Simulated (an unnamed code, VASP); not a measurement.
**Cross-check of HfS2 between VASP and the unnamed code**

Aim: how closely do two programs agree when they are given the same cell, functional and k mesh? The cell is taken from a series of runs on this material, whose earlier steps may have relaxed, scaled, displaced or heated it; both programs get it as it stands.

Calculated with the unnamed code; plane waves, with VASP 6.6.1 beside it; PBE.

**1. The starting structure**

The cell holds 3 atoms: 1 Hf and 2 S. Cell: a = 3.798 Å, b = 3.689 Å, c = 29.504 Å, α = 90.0°, β = 90.0°, γ = 121.0°. Vacuum lies along c.

**2. The unnamed code: zone-centre phonons, PBE, pair 1**

The unnamed code runs on its PAW soft_1 files.

Second derivatives magnify differences that forces hide, and they need a tight electronic threshold.

Contents of input.yaml:

```yaml
crystal:
  lattice:
    - [3.7980054098, 0.0, 0.0]
    - [-1.8990027049, 3.1626626621, 0.0]
    - [0.0, 0.0, 29.504]
  atoms:
    - { symbol: Hf, position: [0.0, 0.0, 0.3389370933] }
    - { symbol: S, position: [0.3359522449, 0.6719044897, 0.3868259685] }
    - { symbol: S, position: [0.6640477551, 0.3280955103, 0.2910482181] }
  periodic: [true, true, false]
kpoints:
  mp_grid: { grid: [9, 9, 1] }
hamiltonian:
  xc: pbe
  pseudopotentials: { kind: paw, paw: { folder: soft_1 } }
scf:
  occupations: { method: fixed }
output:
  eigenvalues: true
phonons:
  method: dfpt
```

On the command line:

```
$ dft run input.yaml --threads 4 --pin off --max-ram 16384MiB --backend cpu --events-out ev --progress --plain --runs-dir out
```

Numbers of over 12 decimals in the logs are rounded to 6 here.

Output:

```text
Warning: crystal.symmetry: narrowed to the stabiliser of the run's FFT grids — unitary ops 4 → 2. A phonons.method: dfpt run fills in the rows of the dynamical matrix that it does not solve by its symmetry operations, which is exact only for operations that map its FFT grids onto themselves: filled in by any other, the frequencies could depend on the order in which like atoms are typed, or, by more than the grids' own error, on where the crystal sits among the grids' points. Excluded: 2 operations. The run can therefore solve more perturbations, solve them on more k-points, or both, and cost more. [rest of the remark cut]
Engine: dft, aarch64-unknown-linux-gnu
Pseudopotentials: kind: paw
Pseudopotential: Hf, paw, valence charge 26, recommended cutoff 420 eV (normal), soft_1/Hf.paw
Pseudopotential: S, paw, valence charge 6, recommended cutoff 420 eV (normal), soft_1/S.paw
Functional definition: PBE
  parameter kappa = 0.804
  parameter beta = 0.066725
  exchange = pbe_x(kappa = kappa, mu = beta*pi^2/3)
  correlation = pbe_c(beta = beta)
Crystal: 3 atoms, lattice volume = 354.396 Å³
Basis set: ecut = 420 eV, 6943 PW (Γ), exchange–correlation on 54×54×400 points (8 copies of the dense FFT grid, shifted against one another)
Bands: 23, of which v1, the nominal top of the filled ones, is band 19 counted from 1 (18 counted from 0)
Symmetry: 4 space group operations
k-points: 25 of 81 (irreducible under 2 space group operations, time reversal used)
Non-local potential: Hf, projectors of the file, l = 0: 3, l = 1: 2, l = 2: 2, l = 3: 3
Non-local potential: S, projectors of the file, l = 0: 2, l = 1: 2, l = 2: 1
PAW form: soft (Blöchl's): semilocal exchange-correlation on the pseudo side does not see the compensation charge
PAW one-centre angular grid: Hf, 590 points (default); XC on 64 Gauss nodes
PAW one-centre angular grid: S, 110 points (default); XC on 64 Gauss nodes
Initial density: superposition of atomic densities (neutral atoms: chi_scale 0, normalization atom)
Initial wavefunctions: pseudopotential atomic-orbital guess
Functional: x = pbe(κ = 0.804, μ = 0.219515), c = pbe(β = 0.066725)
SCF iter   1: F=—  HF=-17532.005101 eV  |F-HF|=—  |Δ(HF+E_count)|=         —  Δρ=2.38e-2  dr2=3.45e0  ethr=3.10e-3  ⟨swp⟩=7.4  Hψ=3269  notcnv=0  defer=45
preconditioner: auto → none  [insulator: Δε(μ)=2.496 eV  Ē_g=11.487 eV  n_scr=16 (ndim 8)  ℏωp=10.8 eV  f_vac=0.775  ε∞_Penn≈1.9]
SCF iter   2: F=—  HF=-17531.286085 eV  |F-HF|=—  |Δ(HF+E_count)|=   7.19e-1  Δρ=1.36e-2  dr2=1.33e0  ethr=3.10e-3  ⟨swp⟩=4.2  Hψ=1645  notcnv=0  defer=44
SCF iter   3: F=—  HF=-17531.035639 eV  |F-HF|=—  |Δ(HF+E_count)|=   2.50e-1  Δρ=6.22e-3  dr2=2.22e-1  ethr=3.10e-3  ⟨swp⟩=4.4  Hψ=1369  notcnv=0  defer=48
SCF iter   4: F=—  HF=-17531.003315 eV  |F-HF|=—  |Δ(HF+E_count)|=   3.23e-2  Δρ=3.05e-3  dr2=2.14e-2  ethr=5.84e-4  ⟨swp⟩=3.7  Hψ=1189  notcnv=0  defer=50
SCF iter   5: F=—  HF=-17531.005839 eV  |F-HF|=—  |Δ(HF+E_count)|=   2.52e-3  Δρ=6.89e-4  dr2=1.08e-3  ethr=5.63e-5  ⟨swp⟩=3.8  Hψ=1350  notcnv=0  defer=49
SCF iter   6: F=—  HF=-17531.005442 eV  |F-HF|=—  |Δ(HF+E_count)|=   3.98e-4  Δρ=1.77e-4  dr2=1.90e-4  ethr=2.85e-6  ⟨swp⟩=2.6  Hψ=1270  notcnv=0  defer=50
SCF iter   7: F=—  HF=-17531.005407 eV  |F-HF|=—  |Δ(HF+E_count)|=   3.43e-5  Δρ=4.41e-5  dr2=6.78e-6  ethr=5.00e-7  ⟨swp⟩=3.4  Hψ=1169  notcnv=0  defer=49
SCF iter   8: F=—  HF=-17531.005408 eV  |F-HF|=—  |Δ(HF+E_count)|=   3.06e-7  Δρ=1.44e-5  dr2=7.18e-7  ethr=1.79e-8  ⟨swp⟩=3.0  Hψ=1195  notcnv=0  defer=49
SCF iter   9: F=—  HF=-17531.005377 eV  |F-HF|=—  |Δ(HF+E_count)|=   3.04e-5  Δρ=3.63e-6  dr2=1.42e-7  ethr=1.89e-9  ⟨swp⟩=3.5  Hψ=1322  notcnv=0  defer=48
SCF iter  10: F=—  HF=-17531.005377 eV  |F-HF|=—  |Δ(HF+E_count)|=   2.80e-8  Δρ=9.54e-7  dr2=6.05e-9  ethr=3.74e-10  ⟨swp⟩=3.0  Hψ=965  notcnv=0  defer=48
SCF iter  11: F=—  HF=-17531.005377 eV  |F-HF|=—  |Δ(HF+E_count)|=   2.49e-9  Δρ=2.37e-7  dr2=1.50e-10  ethr=1.59e-11  ⟨swp⟩=3.4  Hψ=1364  notcnv=0  defer=48
SCF iter  12: F=-17531.005377 eV  HF=-17531.005377 eV  |F-HF|=4.00e-11  |Δ(HF+E_count)|=  6.51e-10  Δρ=5.52e-8  dr2=8.12e-12  ethr=1.00e-12  ⟨swp⟩=21.4  Hψ=6356  notcnv=0
SCF 1 converged in 12 iterations: F = -17531.005377 eV  dr2 = 8.12e-12
  greatest PAW one-centre occupation: 0.999 electrons in one spin orbital (limit 2), on the Hf atom at site 0 (counted from 0), in its partial waves of l = 0
DFPT response loops at Γ: preconditioner auto → none (the input reference at scf.mixing.eps_inf says where Resta's filter doesn't serve); β = 0.50; Broyden in place of MSR1
SCF converged after 12 iterations
Free energy (F): -17531.005377 eV
Harris-Foulkes:  -17531.005377 eV  (|F-HF|=4.00e-11)
Internal energy: -17531.005377 eV  (E = F + TS)
E sigma→0 (E₀):  -17531.005377 eV
Fermi energy:    -6.437969 eV
--- Per-component energies (eV) ---
  E_band       = -795.031050
  E_kinetic    = 613.320894
  E_local      = -76247.194025  (includes V_loc(G=0)·N_el)
  E_nonlocal   = 129.691851
  E_hartree    = 37602.459518
  E_xc         = -442.831295
  E_vxc        = -418.098758  (∫ρ·V_xc dr)
  E_paw        = -8914.234264  (= ΣΔE_a)
  E_vpaw       = -77.669984  (= ΣTr[D̂ρ^β])
  E_aug_tail   = 0.000078  (compensation charges beyond the density's cutoff)
  E_ewald      = 29727.781866
  E_smearing   = -0.000000  (= −TS)
  E_closure    = 0.000000  (closes the sum)
  Σ components = -17531.005377   (vs F -17531.005377, Δ=0.00e0)
--- Band table (eV; the first three rows and the last of 25) ---
  k-point 0: bands = [... 15 lower, -9.0322, -7.1525, -6.6345, -6.4380, -4.5773, -4.3024, -3.6033, -1.1713]
  k-point 1: bands = [... 15 lower, -9.1646, -7.1948, -6.9617, -6.9040, -4.3385, -4.1662, -3.3409, -1.3488]
  k-point 2: bands = [... 15 lower, -9.0089, -8.4239, -7.4647, -6.7548, -4.5838, -3.4615, -2.9242, -1.5365]
  k-point 24: bands = [... 15 lower, -8.9626, -8.6245, -8.2550, -7.2591, -3.8798, -3.3972, -2.8165, -1.2645]
--- Phonons (Γ-DFPT): 9 representative perturbations + reference, on 25 of 81 k-points (Σ response iterations 41) ---
  ASR residual: 1.568e-4 → 0.000e0 eV/Å²; symmetrization residual: 4.156e-6 eV/Å²
  The last average, over the group as it would stand without the narrowing to the FFT grids, took up to 2.577e-6 eV/Å² of the zone centre's force constants
  ASR residual per site (eV/Å²): 3.76e-5 1.36e-4 1.57e-4
  Γ frequencies (cm⁻¹): 0.00 0.00 0.00 125.16 139.71 244.09 251.47 300.16 303.61
  non-analytic LO–TO correction: not included (Born effective charges unavailable; polar crystals: no LO–TO splitting at Γ)
```

Run time: 61 s. Hardware: 4 threads of Arm Neoverse V2, shared host; peak memory 1.1 GiB.

(Continued in part 2 of 3.)

[Lines on the potential files, build, host, timing and source positions are cut from VASP's logs without a mark.]

[Logs are printed without paths, hosts, clocks, repeated set-up lines and the standing remarks that a program may print on its own settings, such as how far it seeks lower states.]

[Hosts, paths, dates, database ids (printed as entryN), source tags and the programs' standing remarks are cut or masked in the printed files.]

[VASP runs that did not converge can be left out without a line of their own.]
